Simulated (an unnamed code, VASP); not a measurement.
This is a calculation of SbW2 for VASP 6.6.1.

File INCAR:

```
SYSTEM = SbW2
  PREC = Accurate
  ENCUT = 600
  EDIFF = 1E-6
  ISMEAR = -1
  SIGMA = 0.05
  LREAL = .False.
  LASPH = .True.
  NELM = 100
  ALGO = Fast
  ISIF = 3
  LWAVE = .False.
  LCHARG = .False.
  GGA = RP
  IBRION = 2
  NSW = 60
  EDIFFG = -0.02
```

Contents of KPOINTS:

```
regular mesh
0
Gamma
  7 7 7
  0 0 0
```

Contents of POSCAR:

```
SbW2
1.0
    0.0000000000      3.1330100000      3.1330100000
    3.1330100000      0.0000000000      3.1330100000
    3.1330100000      3.1330100000      0.0000000000
Sb W
1 2
Direct
    0.5000000000      0.5000000000      0.5000000000
    0.2500000000      0.2500000000      0.2500000000
    0.7500000000      0.7500000000      0.7500000000
```

Potentials or basis: VASP PAW PBE potentials, release 64 (Sb, W_sv).

Command:

```sh
$ cat potpaw_PBE.64/Sb/POTCAR potpaw_PBE.64/W_sv/POTCAR > POTCAR
$ mpirun -np 1 vasp_std > vasp.out
```

**Question.** Set up the same calculation for the unnamed code. Potentials there: unnamed-code PAW.

**Answer.** As run (the cutoff follows the program's own potentials):

Contents of input.yaml:

```yaml
crystal:
  lattice:
    - [0.0, 3.13301, 3.13301]
    - [3.13301, 0.0, 3.13301]
    - [3.13301, 3.13301, 0.0]
  atoms:
    - { symbol: Sb, position: [0.5, 0.5, 0.5] }
    - { symbol: W, position: [0.25, 0.25, 0.25] }
    - { symbol: W, position: [0.75, 0.75, 0.75] }
hamiltonian:
  xc: rpbe
  pseudopotentials: { kind: paw }
kpoints:
  mp_grid: { grid: [7, 7, 7] }
scf:
  occupations: { method: fermi_dirac, width: 0.05 }
output:
  forces: true
  stress: true
  eigenvalues: true
relax:
  f_tol: 0.01
  max_steps: 40
  cell: { stress_tol: 0.05 }
```

Potentials or basis: unnamed-code PAW.

The run is started by

```bash
$ dft run input.yaml --threads 2 --pin off --max-ram 5632MiB --backend cpu --events-out ev --progress --plain --runs-dir out
```

Both were run:

|  | VASP | unnamed code | unnamed code less VASP |
| --- | --- | --- | --- |
| gap on the k mesh at the Fermi level, each at its own relaxed structure (eV) | none | none | - |
| relaxed volume (Å³/atom) | 20.83 | 20.82 | -0.012 |
| relaxed cell length with the largest relative difference (Å) | 4.454 | 4.453 | -0.0009 |

VASP's potentials were made for PBE, not for RPBE. A gap of «none» marks a metal or a gap that the smearing closes. VASP's potentials hold 33 valence electrons a cell and the unnamed code's 43, so a difference there can come from the potentials and not from the codes.

Neither program's run includes spin-orbit coupling. Noted on VASP's run: too few bands were computed for a metal, which may touch its energy and stress. Noted on the unnamed code's run: the plane-wave basis is chosen anew once the cell has moved, so the energies of steps on either side of that aren't comparable.

Cost of the runs:

|  | VASP | unnamed code |
| --- | --- | --- |
| wall time | not given | 4.4 s |
| run on | 1 core | 2 threads |
| processor | Intel Xeon 6975P-C (Granite Rapids) | Intel Xeon Platinum 8488C (Sapphire Rapids) |
| launch command | `mpirun -np 1 vasp_std > vasp.out` | `dft run input.yaml --threads 2 --pin off --max-ram 5632MiB --backend cpu --events-out ev --progress --plain --runs-dir out` |

Each run was timed once on a host shared with other jobs, which can slow it. The unnamed code's time covers its whole relaxation, of 5 steps. The unnamed code was a development build. These times show the scale of the cost.

Follow-up:

There is a warning in the output of the VASP run above:

```
Your highest band is occupied at some k-points! Unless you are
performing a calculation for an insulator or semiconductor, without
unoccupied bands, you have included TOO FEW BANDS!! Please increase
the parameter NBANDS in file INCAR to ensure that the highest band
is unoccupied at all k-points. It is always recommended to include
a few unoccupied bands to accelerate the convergence of
molecular-dynamics runs (even for insulators or semiconductors),
since the presence of unoccupied bands improves wavefunction
prediction and helps to suppress 'band-crossings'.
```

With 20 bands the highest one wasn't always empty. A run without an empty band can't tell whether further states should be occupied, and if they should, its results are off.

So the calculation was run again with this line in the INCAR, all else as before:

```
NBANDS = 28
```

The warning no longer appears.

|  | first run | second run |
| --- | --- | --- |
| relaxed volume per atom (Å³) | 20.83 | 20.83 |
| relaxed length of the first cell vector (Å) | 4.454 | 4.454 |

Here the values hardly move, which could only be known by checking.

Both runs used VASP 6.6.1, the later one in a build with local bug fixes that don't change this comparison.
